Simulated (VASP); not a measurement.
# GW on BiTeBr: a test of the settings, part 2 of 2

How far does the GW correction to the gap of BiTeBr depend on the settings? The starting structure is a computed structure from the Materials Project. The atoms were first relaxed with LDA in that cell, in a run that isn't shown, and the relaxed structure is the one below.

VASP 6.6.1.

Results so far: G0W0 (response cutoff 100 eV, 3×3×2 mesh) 2.96 eV; G0W0 (response cutoff 160 eV, 3×3×2 mesh) 2.99 eV.

### Step 4. G0W0 (response cutoff 240 eV, 3×3×2 mesh)

Level of this step: G0W0 on LDA; plane waves and PAW (Bi_d_GW, Te_GW, Br_GW) (VASP).

It reads the orbitals and their derivatives (WAVECAR and WAVEDER) of a run with the empty bands, which follows a ground-state run; neither is shown.

INCAR reads:

```
SYSTEM = BiTeBr
PREC = Accurate
ENCUT = 300
ISMEAR = 0
SIGMA = 0.01
LREAL = .FALSE.
GGA = CA
NBANDS = 928
ALGO = EVGW0
NELMGW = 1
ENCUTGW = 240
NOMEGA = 40
PRECFOCK = Fast
NBANDSGW = 24
LWAVE = .FALSE.
LCHARG = .FALSE.
```

POSCAR reads:

```
BiTeBr
1.0
    4.3096251506      0.0000000000      0.0000000000
   -2.1548125753      3.7322448612      0.0000000000
    0.0000000000      0.0000000000      6.8077732200
Bi Te Br
1 1 1
Direct
    0.0000000000      0.0000000000      0.0043667971
    0.3333333333      0.6666666667      0.2563603886
    0.6666666667      0.3333333333      0.7392728142
```

KPOINTS reads:

```
Automatic mesh
0
Gamma
3 3 2
0 0 0
```

PAW data sets: Bi_d_GW, Te_GW and Br_GW (LDA family, release 64).

Started as:

```sh
$ mpirun -np 4 vasp_std
```

Output:

```text
[banner, memory and clock lines left out]
running    4 mpi-ranks, on    1 nodes
[...]
|                                                                             |
|           W    W    AA    RRRRR   N    N  II  N    N   GGGG   !!!           |
|           W    W   A  A   R    R  NN   N  II  NN   N  G    G  !!!           |
|           W    W  A    A  R    R  N N  N  II  N N  N  G       !!!           |
|           W WW W  AAAAAA  RRRRR   N  N N  II  N  N N  G  GGG   !            |
|           WW  WW  A    A  R   R   N   NN  II  N   NN  G    G                |
|           W    W  A    A  R    R  N    N  II  N    N   GGGG   !!!           |
|                                                                             |
|     The default for ENCUTGWSOFT is different in this version of VASP.       |
|     please manually set ENCUTGWSOFT =240 in the INCAR file.                 |
|                                                                             |

 LDA part: xc-table for (Slater(with rela. corr.)+CA(PZ))
[...]
total number of BLAS operations       5523.97 Gflops
NQ=   2    0.3333   -0.0000    0.0000,
|.........|.........|.........|.........|.........|.........|.........|.........
[... 3 lines left out ...]
|.........|.........|.........|.........|.........|.........|.........|.........
 performed       2992000 updates of chi_q(r,r)
 total number of BLAS operations      20861.20 Gflops
NQ=   4    0.0000    0.0000    0.5000,
|.........|.........|.........|.........|.........|.........|.........|.........
 performed       3752000 updates of chi_q(r,r)
 total number of BLAS operations      26396.77 Gflops
NQ=   5    0.3333   -0.0000    0.5000,
|.........|.........|.........|.........|.........|.........|.........|.........
 performed       5046000 updates of chi_q(r,r)
 total number of BLAS operations      35126.13 Gflops
NQ=   6    0.3333    0.3333    0.5000,
|.........|.........|.........|.........|.........|.........|.........|.........
 performed       5984000 updates of chi_q(r,r)
 total number of BLAS operations      41453.03 Gflops
 resolving degeneracies of screened two electron integrals

 calculate QP shifts <psi_nk| G(iteration)W_0 |psi_nk>: iteration 1
 entering main loop
[key lines of the parts left out:]
E-fermi :   2.3404
```

It took 9 min on 4 MPI ranks of Intel Xeon Platinum 8375C at 2.90GHz (Ice Lake), shared host; peak memory 3.9 GiB; 36 min of CPU time.

Parts of OUTCAR (step 4):

```text
 QP shifts <psi_nk| G(iteration)W_0 |psi_nk>: iteration 1
 for sc-GW calculations column KS-energies equals QP-energies in previous step
 and V_xc(KS)=  KS-energies - (<T + V_ion + V_H > + <T+V_H+V_ion>^1  + <V_x>^1)
 k-point   1 :       0.0000    0.0000    0.0000
  band No.  KS-energies  QP-energies   sigma(KS)   V_xc(KS)     V^pw_x(r,r')   Z            occupation Imag(sigma)
    ...
     12      -0.0411      -1.7359     -14.7306     -12.7056     -16.0988       0.8370       2.0000       0.8475
     13       1.1348       0.1627     -11.8386     -10.6915     -12.2407       0.8475       2.0000       0.5128
     14       1.3085       0.2405     -12.4904     -11.2247     -13.0024       0.8438       2.0000       0.5340
     15       1.3085       0.2405     -12.4904     -11.2247     -13.0024       0.8438       2.0000       0.5340
     16       3.2948       4.1532      -9.5377     -10.5409      -6.5667       0.8557       0.0000      -0.5873
     17       4.2565       5.1238     -10.2184     -11.2324      -7.2596       0.8554       0.0000      -0.5973
     18       4.2565       5.1238     -10.2184     -11.2324      -7.2596       0.8554       0.0000      -0.5973
     19       7.9455       9.0099      -6.9193      -8.1387      -3.4871       0.8728       0.0000      -0.7830
    ...

[... 1 part as in an earlier step ...]

[... 2 further parts left out ...]
[key lines of the parts left out:]
E-fermi :   2.3404
```

G0W0 (response cutoff 240 eV, 3×3×2 mesh): the quasiparticle gap on this mesh is 3.004 eV, +1.852 eV from the LDA gap on the same points, with 928 bands.

### Step 5. GW0 with iterated eigenvalues (response cutoff 160 eV, 3×3×2 mesh)

It reads the orbitals and their derivatives (WAVECAR and WAVEDER) of a run with the empty bands, which follows a ground-state run; neither is shown.

INCAR, as its differences from that of step 4:

```diff
@@ -7,6 +7,6 @@
 GGA = CA
-NBANDS = 928
+NBANDS = 504
 ALGO = EVGW0
-NELMGW = 1
-ENCUTGW = 240
+NELMGW = 4
+ENCUTGW = 160
 NOMEGA = 40
```

POSCAR is that of step 4.

KPOINTS is that of step 4.

Started as:

```sh
$ mpirun -np 4 vasp_std
```

Output:

```text
[banner, memory and clock lines left out]
running    4 mpi-ranks, on    1 nodes
[...]
[... a notice as in an earlier step ...]

 LDA part: xc-table for (Slater(with rela. corr.)+CA(PZ))
 , standard interpolation
 found WAVECAR, reading the header
 POSCAR, INCAR and KPOINTS ok, starting setup
[...]
reading WAVECAR
 the WAVECAR file was read successfully
 initial charge from wavefunction
 available memory per node:    181.13 GB, setting MAXMEM to    185474

 The Fermi energy was updated, please check that it is located mid-gap
 values below the HOMO (VB) or above the LUMO (CB) will cause erroneous energies
 E-fermi :   2.3404

 calculate exact exchange contribution
 the WAVEDER file was read successfully
 [... a notice as in an earlier step ...]

energies w=
    0.000    0.000    2.635    0.000    5.255    0.000    7.847    0.000
   10.400    0.000   12.907    0.000   15.362    0.000   17.764    0.000
   20.115    0.000   22.418    0.000   24.680    0.000   26.908    0.000
[...]
total number of BLAS operations        902.31 Gflops
NQ=   2    0.3333   -0.0000    0.0000,
|.........|.........|.........|.........|.........|.........|.........|.........
 performed       1108000 updates of chi_q(r,r)
 total number of BLAS operations       2267.97 Gflops
NQ=   3    0.3333    0.3333    0.0000,
|.........|.........|.........|.........|.........|.........|.........|.........
 performed       1613000 updates of chi_q(r,r)
 total number of BLAS operations       3247.81 Gflops
NQ=   4    0.0000    0.0000    0.5000,
|.........|.........|.........|.........|.........|.........|.........|.........
 performed       2022000 updates of chi_q(r,r)
 total number of BLAS operations       4046.71 Gflops
NQ=   5    0.3333   -0.0000    0.5000,
|.........|.........|.........|.........|.........|.........|.........|.........
 performed       2721000 updates of chi_q(r,r)
 total number of BLAS operations       5490.86 Gflops
NQ=   6    0.3333    0.3333    0.5000,
|.........|.........|.........|.........|.........|.........|.........|.........
 performed       3226000 updates of chi_q(r,r)
 total number of BLAS operations       6494.74 Gflops
 resolving degeneracies of screened two electron integrals

 calculate QP shifts <psi_nk| G(iteration)W_0 |psi_nk>: iteration 4
 entering main loop
```

Elapsed: 10 min, on 4 MPI ranks; peak memory 1.7 GiB.

OUTCAR, selected parts (step 5):

```text
 QP shifts <psi_nk| G(iteration)W_0 |psi_nk>: iteration 2
 k-point   1 :       0.0000    0.0000    0.0000
  band No. old QP-enery  QP-energies   sigma(KS)   T+V_ion+V_H  V^pw_x(r,r')   Z            occupation Imag(sigma)
    ...
     12      -1.6074      -1.7914     -14.4906      12.6646     -16.0988       0.8414       2.0000       0.8877
     13       0.2425       0.1541     -11.6875      11.8263     -12.2407       0.8529       2.0000       0.5305
     14       0.3228       0.2181     -12.3339      12.5332     -13.0024       0.8484       2.0000       0.5523
     15       0.3228       0.2181     -12.3339      12.5332     -13.0024       0.8484       2.0000       0.5523
     16       4.2322       4.2746      -9.5542      13.8357      -6.5667       0.8598       0.0000      -0.6269
     17       5.2097       5.2396     -10.2444      15.4889      -7.2596       0.8589       0.0000      -0.6419
     18       5.2097       5.2396     -10.2444      15.4889      -7.2596       0.8589       0.0000      -0.6419
     19       9.0688       9.1481      -6.9247      16.0843      -3.4871       0.8729       0.0000      -0.8062
    ...

 QP shifts <psi_nk| G(iteration)W_0 |psi_nk>: iteration 3
 k-point   1 :       0.0000    0.0000    0.0000
  band No. old QP-enery  QP-energies   sigma(KS)   T+V_ion+V_H  V^pw_x(r,r')   Z            occupation Imag(sigma)
    ...
     12      -1.7914      -1.8133     -14.4819      12.6646     -16.0988       0.8420       2.0000       0.8925
     13       0.1541       0.1430     -11.6852      11.8263     -12.2407       0.8532       2.0000       0.5302
     14       0.2181       0.2049     -12.3306      12.5332     -13.0024       0.8488       2.0000       0.5525
     15       0.2181       0.2049     -12.3306      12.5332     -13.0024       0.8488       2.0000       0.5525
     16       4.2746       4.2736      -9.5622      13.8357      -6.5667       0.8610       0.0000      -0.6297
     17       5.2396       5.2372     -10.2520      15.4889      -7.2596       0.8589       0.0000      -0.6442
     18       5.2396       5.2372     -10.2520      15.4889      -7.2596       0.8589       0.0000      -0.6442
     19       9.1481       9.1524      -6.9312      16.0843      -3.4871       0.8729       0.0000      -0.8088
    ...

 QP shifts <psi_nk| G(iteration)W_0 |psi_nk>: iteration 4
 k-point   1 :       0.0000    0.0000    0.0000
  band No. old QP-enery  QP-energies   sigma(KS)   T+V_ion+V_H  V^pw_x(r,r')   Z            occupation Imag(sigma)
    ...
     12      -1.8133      -1.8160     -14.4810      12.6646     -16.0988       0.8420       2.0000       0.8930
     13       0.1430       0.1415     -11.6851      11.8263     -12.2407       0.8532       2.0000       0.5301
     14       0.2049       0.2032     -12.3304      12.5332     -13.0024       0.8488       2.0000       0.5525
     15       0.2049       0.2032     -12.3304      12.5332     -13.0024       0.8488       2.0000       0.5525
     16       4.2736       4.2730      -9.5628      13.8357      -6.5667       0.8610       0.0000      -0.6299
     17       5.2372       5.2365     -10.2525      15.4889      -7.2596       0.8589       0.0000      -0.6443
     18       5.2372       5.2365     -10.2525      15.4889      -7.2596       0.8589       0.0000      -0.6443
     19       9.1524       9.1525      -6.9317      16.0843      -3.4871       0.8729       0.0000      -0.8091
    ...

[... 3 parts as in an earlier step ...]

[... 1 further part left out ...]
[key lines of the parts left out:]
E-fermi :   2.3404
```

GW0 with iterated eigenvalues (response cutoff 160 eV, 3×3×2 mesh): the quasiparticle gap on this mesh is 3.142 eV, +1.990 eV from the LDA gap on the same points, with 504 bands.

### Step 6. G0W0 (response cutoff 100 eV, 3×3×2 mesh, 9 empty bands)

It reads the orbitals and their derivatives (WAVECAR and WAVEDER) of a run with the empty bands, which follows a ground-state run; neither is shown.

INCAR, as its differences from that of step 5:

```diff
@@ -7,6 +7,6 @@
 GGA = CA
-NBANDS = 504
+NBANDS = 24
 ALGO = EVGW0
-NELMGW = 4
-ENCUTGW = 160
+NELMGW = 1
+ENCUTGW = 100
 NOMEGA = 40
```

POSCAR is that of step 5.

KPOINTS is that of step 5.

Started as:

```sh
$ mpirun -np 4 vasp_std
```

Output:

```text
[banner, memory and clock lines left out]
running    4 mpi-ranks, on    1 nodes
[...]
[... a notice as in an earlier step ...]

 LDA part: xc-table for (Slater(with rela. corr.)+CA(PZ))
 , standard interpolation
 found WAVECAR, reading the header
 POSCAR, INCAR and KPOINTS ok, starting setup
[...]
reading WAVECAR
 the WAVECAR file was read successfully
 initial charge from wavefunction
 available memory per node:    181.84 GB, setting MAXMEM to    186202

 The Fermi energy was updated, please check that it is located mid-gap
 values below the HOMO (VB) or above the LUMO (CB) will cause erroneous energies
 E-fermi :   2.3404

 calculate exact exchange contribution
 the WAVEDER file was read successfully
 [... a notice as in an earlier step ...]

energies w=
    0.000    0.000    2.465    0.000    4.918    0.000    7.348    0.000
    9.745    0.000   12.103    0.000   14.417    0.000   16.685    0.000
   18.907    0.000   21.086    0.000   23.224    0.000   25.329    0.000
[...]
total number of BLAS operations          5.93 Gflops
NQ=   2    0.3333   -0.0000    0.0000,
|.........|.........|.........|.........|.........|.........|.........|.........
 performed         36000 updates of chi_q(r,r)
 total number of BLAS operations         18.53 Gflops
NQ=   3    0.3333    0.3333    0.0000,
|.........|.........|.........|.........|.........|.........|.........|.........
 performed         52000 updates of chi_q(r,r)
 total number of BLAS operations         26.46 Gflops
NQ=   4    0.0000    0.0000    0.5000,
|.........|.........|.........|.........|.........|.........|.........|.........
 performed         63000 updates of chi_q(r,r)
 total number of BLAS operations         33.02 Gflops
NQ=   5    0.3333   -0.0000    0.5000,
|.........|.........|.........|.........|.........|.........|.........|.........
 performed         88000 updates of chi_q(r,r)
 total number of BLAS operations         46.02 Gflops
NQ=   6    0.3333    0.3333    0.5000,
|.........|.........|.........|.........|.........|.........|.........|.........
 performed        104000 updates of chi_q(r,r)
 total number of BLAS operations         53.57 Gflops
 resolving degeneracies of screened two electron integrals

 calculate QP shifts <psi_nk| G(iteration)W_0 |psi_nk>: iteration 1
 entering main loop
```

Run time: 14 s. Hardware: 4 MPI ranks; peak memory 0.73 GiB; 51 s of CPU time.

Parts of OUTCAR (step 6):

```text
 QP shifts <psi_nk| G(iteration)W_0 |psi_nk>: iteration 1
 for sc-GW calculations column KS-energies equals QP-energies in previous step
 and V_xc(KS)=  KS-energies - (<T + V_ion + V_H > + <T+V_H+V_ion>^1  + <V_x>^1)
 k-point   1 :       0.0000    0.0000    0.0000
  band No.  KS-energies  QP-energies   sigma(KS)   V_xc(KS)     V^pw_x(r,r')   Z            occupation Imag(sigma)
    ...
     12      -0.0411      -0.6970     -13.4612     -12.7056     -16.0988       0.8681       2.0000       1.0090
     13       1.1348       1.2875     -10.5165     -10.6915     -12.2407       0.8719       2.0000       0.6414
     14       1.3085       1.4078     -11.1106     -11.2247     -13.0024       0.8698       2.0000       0.6702
     15       1.3085       1.4078     -11.1106     -11.2247     -13.0024       0.8698       2.0000       0.6702
     16       3.2948       5.5795      -7.9459     -10.5409      -6.5667       0.8804       0.0000      -0.5091
     17       4.2565       6.7496      -8.4169     -11.2324      -7.2596       0.8855       0.0000      -0.4938
     18       4.2565       6.7496      -8.4169     -11.2324      -7.2596       0.8855       0.0000      -0.4938
     19       7.9455      10.5775      -5.2378      -8.1387      -3.4871       0.9073       0.0000      -0.6566
    ...

[... 1 part as in an earlier step ...]

[... 2 further parts left out ...]
[key lines of the parts left out:]
E-fermi :   2.3404
```

G0W0 (response cutoff 100 eV, 3×3×2 mesh, 9 empty bands): the quasiparticle gap on this mesh is 3.137 eV, +1.985 eV from the LDA gap on the same points, with 24 bands.

### Step 7. The runs compared

```csv
run,LDA gap on the mesh (eV),GW gap (eV),correction (eV),bands
"G0W0 (response cutoff 100 eV, 3×3×2 mesh)",1.152,2.963,1.811,252
"G0W0 (response cutoff 160 eV, 3×3×2 mesh)",1.152,2.991,1.839,504
"G0W0 (response cutoff 240 eV, 3×3×2 mesh)",1.152,3.004,1.852,928
"GW0 with iterated eigenvalues (response cutoff 160 eV, 3×3×2 mesh)",1.152,3.142,1.99,504
"G0W0 (response cutoff 100 eV, 3×3×2 mesh, 9 empty bands)",1.152,3.137,1.985,24
```

### Step 8. What came out

- gap, G0W0 (response cutoff 100 eV, 3×3×2 mesh): 2.963 eV
- gap, G0W0 (response cutoff 160 eV, 3×3×2 mesh): 2.991 eV
- gap, G0W0 (response cutoff 240 eV, 3×3×2 mesh): 3.004 eV
- gap, GW0 with iterated eigenvalues (response cutoff 160 eV, 3×3×2 mesh): 3.142 eV
- gap, G0W0 (response cutoff 100 eV, 3×3×2 mesh, 9 empty bands): 3.137 eV

The correction to the LDA gap of BiTeBr is +1.811 eV at a response cutoff of 100 eV, +1.839 eV at a response cutoff of 160 eV, +1.852 eV at a response cutoff of 240 eV. The number of bands rises with the cutoff. Iterating the eigenvalues in G raises the gap by +0.151 eV. With 9 empty bands alone, a slip made on purpose, the correction is +1.985 eV against +1.811 eV. Errors of the two band edges can cancel in a gap, so a value close to the better runs would prove nothing. VASP warns in its log that the frequency grid doesn't suit these quasiparticle energies and asks for more k-points, so these gaps are no firm results. Spin-orbit coupling is left out, which with elements this heavy can change the gap by tenths of an eV or more. From a response cutoff of 160 to 240 eV the correction still moves by +0.013 eV, so cutoff and bands aren't shown to be converged. The LDA gap along the bands, from another run on this structure, is 1.095 eV. On the 3×3×2 mesh it is 1.152 eV, so this mesh misses the band edges. Further runs on this material are not shown.

### Rerun on a finer frequency grid

One thing was left open. The log of the run of step 5 says:

```text
 -----------------------------------------------------------------------------
|                                                                             |
|           W    W    AA    RRRRR   N    N  II  N    N   GGGG   !!!           |
|           W    W   A  A   R    R  NN   N  II  NN   N  G    G  !!!           |
|           W    W  A    A  R    R  N N  N  II  N N  N  G       !!!           |
|           W WW W  AAAAAA  RRRRR   N  N N  II  N  N N  G  GGG   !            |
|           WW  WW  A    A  R   R   N   NN  II  N   NN  G    G                |
|           W    W  A    A  R    R  N    N  II  N    N   GGGG   !!!           |
|                                                                             |
|     Automatic setting of frequency mesh for GW failed. Frequency mesh       |
|     properly not suitable for determining QP energies. Consider             |
|     increasing number of kpoints.                                           |
|                                                                             |
 -----------------------------------------------------------------------------
```

NOMEGA = 40 has to cover frequencies up to 334 eV, and near 10 eV its points are 2.55 eV apart. Its first step, 2.63 eV, is too large beside a starting gap of 1.15 eV. The warning suggests more k points, but the grid itself can be refined on the same mesh. Unless CSHIFT is set, fewer frequencies also mean a wider broadening of the response, and a wide broadening shifts the quasiparticle levels.

The cure is more frequencies, with the end of the grid's dense part (OMEGAMAX) set by hand. CSHIFT is fixed as well, or the broadening would change with every grid. After a fresh ground state and empty bands, the GW step runs with these changes:

```diff
-NOMEGA = 40
+NOMEGA = 384
+MAXMEM = 1400
+OMEGAMAX = 30
+CSHIFT = 0.2
```

MAXMEM only caps each rank's memory. Started by `mpirun -np 14 vasp_std`, it gives these band edges in OUTCAR:

```text
 k-point   4 :       0.0000    0.0000    0.5000
  band No. old QP-enery  QP-energies   sigma(KS)   T+V_ion+V_H  V^pw_x(r,r')   Z            occupation Imag(sigma)
    ...
     15       1.3132       1.3097     -11.8580      13.1665     -12.7498       0.7424       2.0000       0.0268
     16       3.2765       3.2759     -10.0185      13.2942      -6.3409       0.7617       0.0000      -0.0537
```

All runs of the test:

| run | NOMEGA | OMEGAMAX (eV) | CSHIFT (eV) | spacing near 10 eV (eV) | grid warning | gap (eV) | wall time |
| --- | --- | --- | --- | --- | --- | --- | --- |
| first run | 40 | default | default | 2.55 | yes | 3.142 | 10 min |
| the same again | 40 | default | default | 2.55 | yes | 3.142 | 4.9 min |
| test | 192 | 30 | 0.4 | 0.30 | no | 1.982 | 10 min |
| test | 192 | 30 | 0.2 | 0.30 | no | 1.952 | 12 min |
| rerun | 384 | 30 | 0.2 | 0.15 | no | 1.966 | 17 min |

Doubling the grid from 192 to 384 points moves the gap by 14 meV, and the warning is gone. Halving the broadening from 0.4 to 0.2 eV moves it by 30 meV. That leaves about 0.04 eV of doubt from the frequency integration. The first run was on 4 MPI ranks of Intel Xeon Platinum 8375C at 2.90GHz (Ice Lake), shared host. The new runs used another build of VASP 6.6.1, on 14 MPI ranks of AMD EPYC (Zen 4) in a virtual machine, shared host.

Each of these GW runs was repeated in this way:

| run | first gap (eV) | rerun (eV) | change (eV) | NOMEGA | last doubling (eV) | wall time, on various hosts |
| --- | --- | --- | --- | --- | --- | --- |
| G0W0 on LDA, 24 bands, ENCUTGW 100 eV (step 6) | 3.137 | 1.857 | -1.280 | 40 → 384 | +0.010 | 14 s (4 ranks) → 60 s (4 ranks) |
| G0W0 on LDA, 252 bands, ENCUTGW 100 eV | 2.963 | 1.804 | -1.159 | 40 → 384 | -0.001 | 57 s (4 ranks) → 1.7 min (7 ranks) |
| G0W0 on LDA, 504 bands, ENCUTGW 160 eV | 2.991 | 1.842 | -1.149 | 40 → 384 | +0.009 | 2.6 min (4 ranks) → 4.4 min (14 ranks) |
| evGW0 on LDA, 504 bands, ENCUTGW 160 eV (step 5) | 3.142 | 1.966 | -1.176 | 40 → 384 | +0.014 | 10 min (4 ranks) → 17 min (14 ranks) |
| G0W0 on LDA, 928 bands, ENCUTGW 240 eV (step 4) | 3.004 | 1.849 | -1.155 | 40 → 768 | +0.007 | 9 min (4 ranks) → 24 min (32 ranks) |

The coarse grids put every gap too high, by 1.15 to 1.28 eV. The reruns' values replace them. The error isn't the same in every run: differences between these gaps change by up to 0.13 eV, so comparisons between the runs should be read from the reruns too. Anything else that rests on VASP's first quasiparticle levels still carries the first grid's error. Convergence in the bands, the response cutoff and the k mesh is a separate matter, which this test doesn't settle.

[Lines on the potential files, build, host, timing and source positions are cut from VASP's logs without a mark.]

[Logs are printed without paths, hosts, clocks, repeated set-up lines and the standing remarks that a program may print on its own settings, such as how far it seeks lower states.]

[Hosts, paths, dates, database ids (printed as entryN), source tags and the programs' standing remarks are cut or masked in the printed files.]
